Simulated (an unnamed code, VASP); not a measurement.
# Cross-check of Sb between VASP and the unnamed code

One calculation is typed for both programs; each brings its own data sets. How far apart do they land? The cell is taken from a series of runs on this material, whose earlier steps may have relaxed, scaled, displaced or heated it; both programs get it as it stands.

Method: plane waves, with VASP 6.6.1 beside it; PBE, in the unnamed code.

## (1) The starting structure

The cell holds 2 atoms: 2 Sb. Cell: a = 4.123 Å, b = 4.092 Å, c = 27.080 Å, α = 90.0°, β = 90.0°, γ = 120.2°. Vacuum lies along c.

## (2) the unnamed code: zone-centre phonons, PBE, pair 1

The unnamed code runs on its PAW soft_1 files.

Second derivatives magnify differences that forces hide, and they need a tight electronic threshold.

The input, input.yaml:

```yaml
crystal:
  lattice:
    - [4.1232575468, 0.0, 0.0]
    - [-2.0616287734, 3.535137324, 0.0]
    - [0.0, 0.0, 27.08]
  atoms:
    - { symbol: Sb, position: [0.3328558903, 0.6657117807, 0.3995727782] }
    - { symbol: Sb, position: [0.6671441097, 0.3342882193, 0.338979659] }
  periodic: [true, true, false]
kpoints:
  mp_grid: { grid: [9, 9, 1] }
hamiltonian:
  xc: pbe
  pseudopotentials: { kind: paw, paw: { folder: soft_1 } }
scf:
  occupations: { method: fixed }
output:
  eigenvalues: true
phonons:
  method: dfpt
```

The run is started by

```sh
$ dft run input.yaml --threads 4 --pin off --max-ram 16384MiB --backend cpu --events-out ev --progress --plain --runs-dir out
```

Numbers of over 12 decimals in the logs are rounded to 6 here.

The log of the run:

```text
Warning: crystal.symmetry: narrowed to the stabiliser of the run's FFT grids — unitary ops 4 → 2. A phonons.method: dfpt run fills in the rows of the dynamical matrix that it does not solve by its symmetry operations, which is exact only for operations that map its FFT grids onto themselves: filled in by any other, the frequencies could depend on the order in which like atoms are typed, or, by more than the grids' own error, on where the crystal sits among the grids' points. Excluded: 2 operations. The run can therefore solve more perturbations, solve them on more k-points, or both, and cost more. [rest of the remark cut]
Engine: dft, aarch64-unknown-linux-gnu
Pseudopotentials: kind: paw
Pseudopotential: Sb, paw, valence charge 15, recommended cutoff 420 eV (normal), soft_1/Sb.paw
Functional definition: PBE
  parameter kappa = 0.804
  parameter beta = 0.066725
  exchange = pbe_x(kappa = kappa, mu = beta*pi^2/3)
  correlation = pbe_c(beta = beta)
Crystal: 2 atoms, lattice volume = 394.726 Å³
Basis set: ecut = 420 eV, 7643 PW (Γ), exchange–correlation on 60×60×384 points (8 copies of the dense FFT grid, shifted against one another)
Bands: 19, of which v1, the nominal top of the filled ones, is band 15 counted from 1 (14 counted from 0)
Symmetry: 4 space group operations
k-points: 25 of 81 (irreducible under 2 space group operations, time reversal used)
Non-local potential: Sb, projectors of the file, l = 0: 2, l = 1: 2, l = 2: 2, l = 3: 1
PAW form: soft (Blöchl's): semilocal exchange-correlation on the pseudo side does not see the compensation charge
PAW one-centre angular grid: Sb, 590 points (default); XC on 64 Gauss nodes
Initial density: superposition of atomic densities (neutral atoms: chi_scale 0, normalization atom)
Initial wavefunctions: pseudopotential atomic-orbital guess
Functional: x = pbe(κ = 0.804, μ = 0.219515), c = pbe(β = 0.066725)
iter 1 solved again at ethr=7.88e-4 eV; its pass at ethr=3.10e-3 eV (dr2=2.37e-1 eV) is discarded
SCF iter   1: F=—  HF=-12969.020688 eV  |F-HF|=—  |Δ(HF+E_count)|=         —  Δρ=7.63e-3  dr2=2.40e-1  ethr=7.88e-4  ⟨swp⟩=2.1  Hψ=3454  notcnv=0  defer=42
preconditioner: auto → Resta (q_TF=auto, 1.776 Å⁻¹)  ε∞=1.5  [insulator: Δε(μ)=1.273 eV  Ē_g=8.011 eV  n_scr=18 (ndim 8)  ℏωp=5.9 eV  f_vac=0.767  ε∞_Penn≈1.5  vacuum switching on, ρ_ref=4.7e-3 e/Å³]
SCF iter   2: F=—  HF=-12968.993217 eV  |F-HF|=—  |Δ(HF+E_count)|=   2.75e-2  Δρ=4.01e-3  dr2=5.80e-2  ethr=7.88e-4  ⟨swp⟩=2.2  Hψ=561  notcnv=0  defer=48
SCF iter   3: F=—  HF=-12968.990532 eV  |F-HF|=—  |Δ(HF+E_count)|=   2.68e-3  Δρ=5.31e-4  dr2=4.87e-4  ethr=1.93e-4  ⟨swp⟩=4.0  Hψ=976  notcnv=0  defer=50
SCF iter   4: F=—  HF=-12968.990570 eV  |F-HF|=—  |Δ(HF+E_count)|=   3.78e-5  Δρ=1.03e-4  dr2=4.87e-5  ethr=1.62e-6  ⟨swp⟩=2.8  Hψ=995  notcnv=0  defer=50
SCF iter   5: F=—  HF=-12968.990584 eV  |F-HF|=—  |Δ(HF+E_count)|=   1.39e-5  Δρ=1.69e-5  dr2=3.95e-6  ethr=1.62e-7  ⟨swp⟩=3.0  Hψ=980  notcnv=0  defer=49
SCF iter   6: F=—  HF=-12968.990585 eV  |F-HF|=—  |Δ(HF+E_count)|=   1.15e-6  Δρ=6.59e-6  dr2=2.62e-7  ethr=1.32e-8  ⟨swp⟩=3.6  Hψ=1031  notcnv=0  defer=47
SCF iter   7: F=—  HF=-12968.990623 eV  |F-HF|=—  |Δ(HF+E_count)|=   3.81e-5  Δρ=1.98e-6  dr2=1.82e-8  ethr=8.73e-10  ⟨swp⟩=3.6  Hψ=988  notcnv=0  defer=47
SCF iter   8: F=—  HF=-12968.990623 eV  |F-HF|=—  |Δ(HF+E_count)|=  2.31e-10  Δρ=2.70e-7  dr2=2.89e-10  ethr=6.05e-11  ⟨swp⟩=2.8  Hψ=910  notcnv=0  defer=47
SCF iter   9: F=-12968.990623 eV  HF=-12968.990623 eV  |F-HF|=2.73e-11  |Δ(HF+E_count)|=  2.53e-10  Δρ=5.02e-8  dr2=1.02e-11  ethr=1.00e-12  ⟨swp⟩=22.2  Hψ=5017  notcnv=0
SCF 1 converged in 9 iterations: F = -12968.990623 eV  dr2 = 1.02e-11
  greatest PAW one-centre occupation: 0.996 electrons in one spin orbital (limit 2), on the Sb atom at site 1 (counted from 0), in its partial waves of l = 2
DFPT response loops at Γ: preconditioner auto → none (the input reference at scf.mixing.eps_inf says where Resta's filter doesn't serve); β = 0.50; Broyden in place of MSR1
SCF converged after 9 iterations
Free energy (F): -12968.990623 eV
Harris-Foulkes:  -12968.990623 eV  (|F-HF|=2.73e-11)
Internal energy: -12968.990623 eV  (E = F + TS)
E sigma→0 (E₀):  -12968.990623 eV
Fermi energy:    -4.747232 eV
--- Per-component energies (eV) ---
  E_band       = -757.676022
  E_kinetic    = 323.969398
  E_local      = -34958.934519  (includes V_loc(G=0)·N_el)
  E_nonlocal   = 779.375140
  E_hartree    = 16995.819643
  E_xc         = -196.462725
  E_vxc        = -179.711734  (∫ρ·V_xc dr)
  E_paw        = -9087.172536  (= ΣΔE_a)
  E_vpaw       = -714.014148  (= ΣTr[D̂ρ^β])
  E_aug_tail   = 0.000276  (compensation charges beyond the density's cutoff)
  E_ewald      = 13174.414700
  E_smearing   = -0.000000  (= −TS)
  E_closure    = -0.000000  (closes the sum)
  Σ components = -12968.990623   (vs F -12968.990623, Δ=0.00e0)
--- Band table (eV; the first three rows and the last of 25) ---
  k-point 0: bands = [... 11 lower, -11.1520, -5.4512, -4.8247, -4.7472, -3.1735, -2.0210, -1.9724, -0.5341]
  k-point 1: bands = [... 11 lower, -11.1445, -5.8445, -5.3935, -5.1165, -2.7423, -1.8865, -1.7514, -0.3532]
  k-point 2: bands = [... 11 lower, -11.2314, -7.1724, -5.6660, -5.3408, -3.3722, -1.3784 (-1.3784°), -1.2765, -0.0301]
  k-point 24: bands = [... 11 lower, -11.9827, -7.4924, -7.4886, -5.6735, -2.5245, -2.3152, -0.8831, 1.0520]
  ° read free of the cell's end (the report's vacuum.weakly_bound_levels)
--- Phonons (Γ-DFPT): 6 representative perturbations + reference, on 25 of 81 k-points (Σ response iterations 21) ---
  ASR residual: 1.283e-4 → 0.000e0 eV/Å²; symmetrization residual: 3.333e-5 eV/Å²
  The last average, over the group as it would stand without the narrowing to the FFT grids, took up to 0.000e0 eV/Å² of the zone centre's force constants
  ASR residual per site (eV/Å²): 1.27e-4 1.28e-4
  Γ frequencies (cm⁻¹): 0.00 0.00 0.00 159.38 160.11 199.66
  non-analytic LO–TO correction: not included (Born effective charges unavailable; polar crystals: no LO–TO splitting at Γ)
```

Wall time 35 s (4 threads of Arm Neoverse V1, shared host); peak memory 1.1 GiB.

## (3) VASP: zone-centre phonons, PBE, pair 1

The same cell, functional and mesh now go to VASP, with its own data sets.

Lines of VASP's logs that name or quote its potential files are left out.

The input, INCAR:

```
SYSTEM = Sb
PREC = Accurate
ENCUT = 500
EDIFF = 1E-08
NELM = 120
ISMEAR = 0
SIGMA = 0.01
LREAL = .FALSE.
ALGO = Normal
GGA = PE
NBANDS = 11
LORBIT = 11
LWAVE = .FALSE.
LCHARG = .FALSE.
ISIF = 2
LDIPOL = .TRUE.
IDIPOL = 3
DIPOL = 0.5 0.5 0.369
LVHAR = .TRUE.
IBRION = 8
LASPH = .TRUE.
GGA_COMPAT = .FALSE.
EFERMI = MIDGAP
NELMDL = -8
KPAR = 2
```

The input, POSCAR:

```
Sb
1.0
    4.1232575468      0.0000000000      0.0000000000
   -2.0616287734      3.5351373240      0.0000000000
    0.0000000000      0.0000000000     27.0800000000
Sb
2
Direct
    0.3328558903      0.6657117807      0.3995727782
    0.6671441097      0.3342882193      0.3389796590
```

The input, KPOINTS:

```
Automatic mesh
0
Gamma
9 9 1
0 0 0
```

The projector-augmented-wave data sets are Sb (PBE family, release 64).

The run is started by

```sh
$ mpirun -np 2 vasp_std
```

The log of the run:

```text
[banner, memory and clock lines left out]
running    2 mpi-ranks, on    1 nodes
 distrk:  each k-point on    1 cores,    2 groups
 distr:  one band on    1 cores,    1 groups

 POSCAR found type information on POSCAR Sb
 POSCAR found :  1 types and       2 ions
 LDA part: xc-table for (Slater+PW92), standard interpolation
 POSCAR, INCAR and KPOINTS ok, starting setup
 FFT: planning ... GRIDC
 FFT: planning ... GRID_SOFT
 FFT: planning ... GRID
 WAVECAR not read
 entering main loop
       N       E                     dE             d eps       ncg     rms          rms(c)
DAV:   1     0.542854799236E+02    0.54285E+02   -0.23971E+03   550   0.532E+02
DAV:   2    -0.344263438228E+01   -0.57728E+02   -0.52128E+02   863   0.831E+01
DAV:   3    -0.807243384752E+01   -0.46298E+01   -0.46152E+01   811   0.321E+01
DAV:   4    -0.814626267017E+01   -0.73829E-01   -0.73809E-01   713   0.489E+00
DAV:   5    -0.814849948607E+01   -0.22368E-02   -0.22368E-02   761   0.992E-01
DAV:   6    -0.814857978222E+01   -0.80296E-04   -0.80296E-04   762   0.151E-01
DAV:   7    -0.814858358886E+01   -0.38066E-05   -0.38066E-05   803   0.247E-02
DAV:   8    -0.814858363604E+01   -0.47182E-07   -0.47114E-07   770   0.262E-03    0.296E+00
DAV:   9    -0.812162341396E+01    0.26960E-01   -0.13410E-02   616   0.595E-01    0.183E+00
DAV:  10    -0.810340615288E+01    0.18217E-01   -0.35624E-02   660   0.967E-01    0.101E-01
DAV:  11    -0.810334602409E+01    0.60129E-04   -0.17741E-03   686   0.225E-01    0.395E-02
DAV:  12    -0.810316213041E+01    0.18389E-03   -0.27043E-04   774   0.842E-02    0.201E-02
DAV:  13    -0.810314319493E+01    0.18935E-04   -0.58054E-05   663   0.328E-02    0.124E-02
DAV:  14    -0.810316555139E+01   -0.22356E-04   -0.35111E-05   610   0.211E-02    0.653E-03
[...]
DAV:  19    -0.810339502523E+01   -0.79617E-05   -0.27360E-07   758   0.138E-03    0.401E-04
DAV:  20    -0.810340005852E+01   -0.50333E-05   -0.12743E-07   615   0.857E-04    0.197E-04
DAV:  21    -0.810340201767E+01   -0.19591E-05   -0.46849E-08   676   0.514E-04    0.754E-05
DAV:  22    -0.810340268298E+01   -0.66531E-06   -0.11196E-08   736   0.237E-04    0.262E-05
DAV:  23    -0.810340285361E+01   -0.17063E-06   -0.21178E-09   693   0.112E-04    0.108E-05
DAV:  24    -0.810340290009E+01   -0.46471E-07    0.33907E-10   703   0.462E-05    0.463E-06
DAV:  25    -0.810340291165E+01   -0.11567E-07    0.72084E-10   497   0.188E-05    0.124E-06
DAV:  26    -0.810340291531E+01   -0.36630E-08    0.76670E-10   499   0.994E-06
   1 F= -.81034029E+01 E0= -.81034029E+01  d E =0.000000E+00
 Linear response reoptimize wavefunctions to high precision
DAV:   1    -0.810340291574E+01   -0.42508E-09    0.79178E-10   515   0.315E-06
DAV:   2    -0.810340291577E+01   -0.34561E-10    0.79216E-10   452   0.982E-07
 Linear response DOF=           3
 Linear response progress:
  Degree of freedom:   1/  3
       N       E                     dE             d eps       ncg     rms          rms(c)
RMM:   1    -0.236966884744E-01   -0.23697E-01    0.21864E-02  1917   0.112E+00
RMM:   2    -0.231502767019E-01    0.54641E-03   -0.16051E-03  1448   0.239E-01    0.477E-02
RMM:   3    -0.231306974654E-01    0.19579E-04   -0.72415E-05  1419   0.536E-02    0.268E-02
RMM:   4    -0.231026954721E-01    0.28002E-04   -0.12112E-05  1525   0.228E-02    0.469E-03
RMM:   5    -0.230983347717E-01    0.43607E-05   -0.10873E-06  1585   0.687E-03    0.162E-03
RMM:   6    -0.230947420616E-01    0.35927E-05   -0.18777E-07  1610   0.213E-03    0.376E-04
RMM:   7    -0.230940300528E-01    0.71201E-06   -0.10800E-08  1670   0.643E-04    0.167E-04
RMM:   8    -0.230936538992E-01    0.37615E-06   -0.29772E-09  1655   0.266E-04    0.251E-05
RMM:   9    -0.230936593869E-01   -0.54878E-08    0.91469E-09  1718   0.823E-05    0.124E-05
 first order change of Fermi-energy  -0.33012E-03
 force on displaced ion       1 direction 1 :  -5.831   0.001   0.001
 Linear response progress:
  Degree of freedom:   2/  3
       N       E                     dE             d eps       ncg     rms          rms(c)
RMM:   1    -0.238619354889E-01   -0.23862E-01    0.18210E-02  1146   0.112E+00
RMM:   2    -0.230601111809E-01    0.80182E-03   -0.17498E-03   888   0.248E-01    0.475E-02
RMM:   3    -0.230357924096E-01    0.24319E-04   -0.72095E-05   867   0.538E-02    0.267E-02
RMM:   4    -0.230069055219E-01    0.28887E-04   -0.12361E-05   934   0.227E-02    0.470E-03
RMM:   5    -0.230026465163E-01    0.42590E-05   -0.11268E-06   961   0.688E-03    0.163E-03
RMM:   6    -0.229993358415E-01    0.33107E-05   -0.17331E-07   989   0.215E-03    0.385E-04
RMM:   7    -0.229986311557E-01    0.70469E-06   -0.17341E-08  1020   0.634E-04    0.176E-04
RMM:   8    -0.229982673404E-01    0.36382E-06   -0.12679E-09  1010   0.259E-04    0.345E-05
RMM:   9    -0.229982324390E-01    0.34901E-07   -0.90977E-10  1032   0.887E-05    0.123E-05
RMM:  10    -0.229982849584E-01   -0.52519E-07   -0.25640E-10  1013   0.408E-05    0.298E-06
RMM:  11    -0.229982828865E-01    0.20719E-08   -0.99301E-11  1055   0.135E-05    0.106E-06
 first order change of Fermi-energy  -0.63947E+00
 force on displaced ion       1 direction 2 :   0.000  -5.878   0.066
 Linear response progress:
  Degree of freedom:   3/  3
       N       E                     dE             d eps       ncg     rms          rms(c)
RMM:   1    -0.403064193335E-01   -0.40306E-01    0.11839E-02  1144   0.104E+00
RMM:   2    -0.394728563901E-01    0.83356E-03   -0.15543E-03  1021   0.234E-01    0.126E-01
RMM:   3    -0.376530485687E-01    0.18198E-02   -0.30427E-03  1020   0.176E-01    0.746E-02
[... 10 lines left out ...]
RMM:  14    -0.374403644139E-01    0.58034E-06   -0.15316E-08  1086   0.218E-04    0.157E-04
RMM:  15    -0.374391982681E-01    0.11661E-05   -0.33329E-08  1106   0.316E-04    0.672E-05
RMM:  16    -0.374392262063E-01   -0.27938E-07   -0.12179E-09  1041   0.630E-05    0.272E-05
RMM:  17    -0.374393096959E-01   -0.83490E-07   -0.14703E-09  1063   0.757E-05    0.946E-06
RMM:  18    -0.374395418455E-01   -0.23215E-06   -0.42380E-10  1072   0.283E-05    0.396E-06
RMM:  19    -0.374397199102E-01   -0.17806E-06    0.96199E-11  1085   0.200E-05    0.813E-06
RMM:  20    -0.374399365954E-01   -0.21669E-06    0.31930E-10  1067   0.111E-05    0.174E-06
RMM:  21    -0.374400052053E-01   -0.68610E-07    0.32433E-10   989   0.398E-06    0.229E-06
RMM:  22    -0.374400617944E-01   -0.56589E-07    0.35627E-10   934   0.355E-06    0.521E-07
RMM:  23    -0.374400794223E-01   -0.17628E-07    0.41087E-10   771   0.131E-06    0.568E-07
RMM:  24    -0.374400797300E-01   -0.30777E-09   -0.30444E-10   777   0.139E-06    0.111E-07
 first order change of Fermi-energy   0.21944E+01
 force on displaced ion       1 direction 3 :   0.000   0.064  -9.247
 Linear response finished
```

Hardware: 2 MPI ranks of Intel Xeon Platinum 8488C (Sapphire Rapids), shared host.

Parts of OUTCAR (step 3):

```text
ion  position               nearest neighbor table
   1  0.333  0.666  0.400-   2 2.88   2 2.88   2 2.88
   2  0.667  0.334  0.339-   1 2.88   1 2.88   1 2.88

  LATTYP: Found a base centered orthorhombic cell.
 ALAT       =     4.1232575468
 B/A-ratio  =     1.7147302995
 C/A-ratio  =     6.5676227334

 Subroutine GETGRP returns: Found  4 space group operations
 (whereof  2 operations were pure point group operations)

The static configuration has the point symmetry C_1h.
 The point group associated with its full space group is C_2h.

 Found     25 irreducible k-points:

   k-points           NKPTS =     25   k-points in BZ     NKDIM =     25   number of bands    NBANDS=     11

   dimension x,y,z NGX =    30 NGY =   30 NGZ =  200
   dimension x,y,z NGXF=    60 NGYF=   60 NGZF=  400

   ENCUT  =  500.0 eV  36.75 Ry    6.06 a.u.   7.52  7.46 49.37*2*pi/ulx,y,z

   NELECT =      10.0000    total number of electrons

 k-points in reciprocal lattice and weights: Automatic mesh
   0.00000000  0.00000000  0.00000000       0.012
   0.11111111  0.00000000  0.00000000       0.049
   0.22222222 -0.00000000  0.00000000       0.049
   0.33333333  0.00000000  0.00000000       0.049
   0.44444444 -0.00000000  0.00000000       0.049
   0.00000000  0.11111111  0.00000000       0.025
   0.11111111  0.11111111  0.00000000       0.049
   0.22222222  0.11111111  0.00000000       0.049
   0.33333333  0.11111111  0.00000000       0.049
[...]
0.00000000  0.44444444  0.00000000       0.025
   0.11111111  0.44444444  0.00000000       0.025

 dipolmoment           0.000000      0.000000     -0.000000 electrons x Angstroem

 average (electrostatic) potential at core
       1 -95.3553       2 -95.3553

  Total        0.0945107      0.3306036      0.1361623      0.0000000     -0.0008074      0.0000000
  in kB        0.3836157      1.3419078      0.5526780      0.0000000     -0.0032772      0.0000000
  external PRESSURE =       0.7594005 kB  Pullay stress =       0.0000000 kB

  energy-cutoff  :      500.00
  volume of cell :      394.73
      direct lattice vectors                 reciprocal lattice vectors
     4.123257547  0.000000000  0.000000000     0.242526689  0.141437221  0.000000000
    -2.061628773  3.535137324  0.000000000     0.000000000  0.282874443  0.000000000
     0.000000000  0.000000000 27.080000000     0.000000000  0.000000000  0.036927622

 POSITION                                       TOTAL-FORCE (eV/Angst)
 -----------------------------------------------------------------------------------
     -0.00000      2.35338     10.82043         0.000000     -0.000383      0.084225
      2.06163      1.18175      9.17957        -0.000000      0.000383     -0.084225
 -----------------------------------------------------------------------------------
    total drift:                                0.000000      0.000001     -0.000001

 Eigenvectors and eigenvalues of the dynamical matrix
 ----------------------------------------------------

   1 f  =    6.093463 THz    38.286354 2PiTHz  203.256032 cm-1    25.200525 meV
             X         Y         Z           dx          dy          dz
     -0.000000  2.353383 10.820431     0.000000   -0.013633    0.706975
      2.061629  1.181755  9.179569     0.000000    0.013633   -0.706975

   2 f  =    4.857536 THz    30.520798 2PiTHz  162.029958 cm-1    20.089145 meV
             X         Y         Z           dx          dy          dz
     -0.000000  2.353383 10.820431     0.000000   -0.706975   -0.013633
      2.061629  1.181755  9.179569     0.000000    0.706975    0.013633

   3 f  =    4.838560 THz    30.401568 2PiTHz  161.396985 cm-1    20.010667 meV
             X         Y         Z           dx          dy          dz
     -0.000000  2.353383 10.820431    -0.707107    0.000000   -0.000000
      2.061629  1.181755  9.179569     0.707107   -0.000000   -0.000000

   4 f  =    0.000000 THz     0.000000 2PiTHz    0.000002 cm-1     0.000000 meV
             X         Y         Z           dx          dy          dz
     -0.000000  2.353383 10.820431     0.703959   -0.061832   -0.024880
      2.061629  1.181755  9.179569     0.703959   -0.061832   -0.024880

   5 f  =    0.000000 THz     0.000000 2PiTHz    0.000001 cm-1     0.000000 meV
             X         Y         Z           dx          dy          dz
     -0.000000  2.353383 10.820431    -0.034656   -0.114109   -0.696978
      2.061629  1.181755  9.179569    -0.034656   -0.114109   -0.696978

   6 f/i=    0.000000 THz     0.000000 2PiTHz    0.000002 cm-1     0.000000 meV
             X         Y         Z           dx          dy          dz
     -0.000000  2.353383 10.820431    -0.056931   -0.695094    0.116631
      2.061629  1.181755  9.179569    -0.056931   -0.695094    0.116631

 ELASTIC MODULI CONTR FROM IONIC RELAXATION (kBar)
 Direction    XX          YY          ZZ          XY          YZ          ZX
 --------------------------------------------------------------------------------
 XX         -30.3364    -10.4644    -45.0292      0.0000    -22.8075      0.0000
 YY         -10.4644    -30.6580    -44.6009     -0.0000     24.2477     -0.0000
 ZZ         -45.0292    -44.6009    -98.0771      0.0000      0.6595      0.0000
 XY           0.0000     -0.0000      0.0000     -9.3232      0.0000    -23.5975
 YZ         -22.8075     24.2477      0.6595      0.0000    -55.2778      0.0000
 ZX           0.0000     -0.0000      0.0000    -23.5975      0.0000    -59.7264
 --------------------------------------------------------------------------------

 vacuum level on the upper side and lower side of the slab         1.748         1.748
```

The gap is read on the k-mesh alone, so it is an upper bound where the band edges lie off the mesh. Energies printed during the response cycles are not total energies of the cell.

## Rerun: the dipole correction in a response run

The input of VASP's phonon run in step 3 combines linear response (IBRION = 8) with the dipole correction (LDIPOL). VASP doesn't warn of that, but in this version the combination can spoil the modes that move atoms along the normal.

The rerun leaves the dipole correction out. Changes to INCAR:

```diff
-LDIPOL = .TRUE.
-IDIPOL = 3
-DIPOL = 0.5 0.5 0.369
-LVHAR = .TRUE.
-KPAR = 2
+KPAR = 4
```

KPAR shares the k points among the ranks. Before and after:

| run | LDIPOL |
| --- | --- |
| first run | on |
| rerun | off |
| finite displacements | on |

The modes in cm⁻¹, with imaginary ones negative and each column sorted, so that a row need not be the same vibration throughout:

| no. | first run | rerun | finite displacements | unnamed code, unchanged |
| --- | --- | --- | --- | --- |
| 1 | 0.0 | 0.0 | 0.0 | 0.0 |
| 2 | 0.0 | 0.0 | 0.0 | 0.0 |
| 3 | 0.0 | 0.0 | 0.0 | 0.0 |
| 4 | 161.4 | 161.4 | 161.3 | 159.4 |
| 5 | 162.0 | 162.0 | 162.0 | 160.1 |
| 6 | 203.3 | 203.2 | 203.2 | 199.7 |

Finite displacements (IBRION = 6) are an independent check, and do work with the dipole correction. Row by row, the rerun and that check differ by at most 0.1 cm⁻¹. The first run was on 2 MPI ranks of Intel Xeon Platinum 8488C (Sapphire Rapids), shared host. The new runs used another build of VASP 6.6.1, on 4 MPI ranks of AMD EPYC (Zen 3) in a virtual machine, shared host.

Row by row, the first run and the rerun differ by at most 0.2 cm⁻¹. Row by row, the rerun and the unnamed code differ by at most 3.5 cm⁻¹. The other numbers above are still those of the first settings.

[end of part 1 of 2]

[Lines on the potential files, build, host, timing and source positions are cut from VASP's logs without a mark.]

[Logs are printed without paths, hosts, clocks, repeated set-up lines and the standing remarks that a program may print on its own settings, such as how far it seeks lower states.]

[Hosts, paths, dates, database ids (printed as entryN), source tags and the programs' standing remarks are cut or masked in the printed files.]

[VASP runs that did not converge can be left out without a line of their own.]
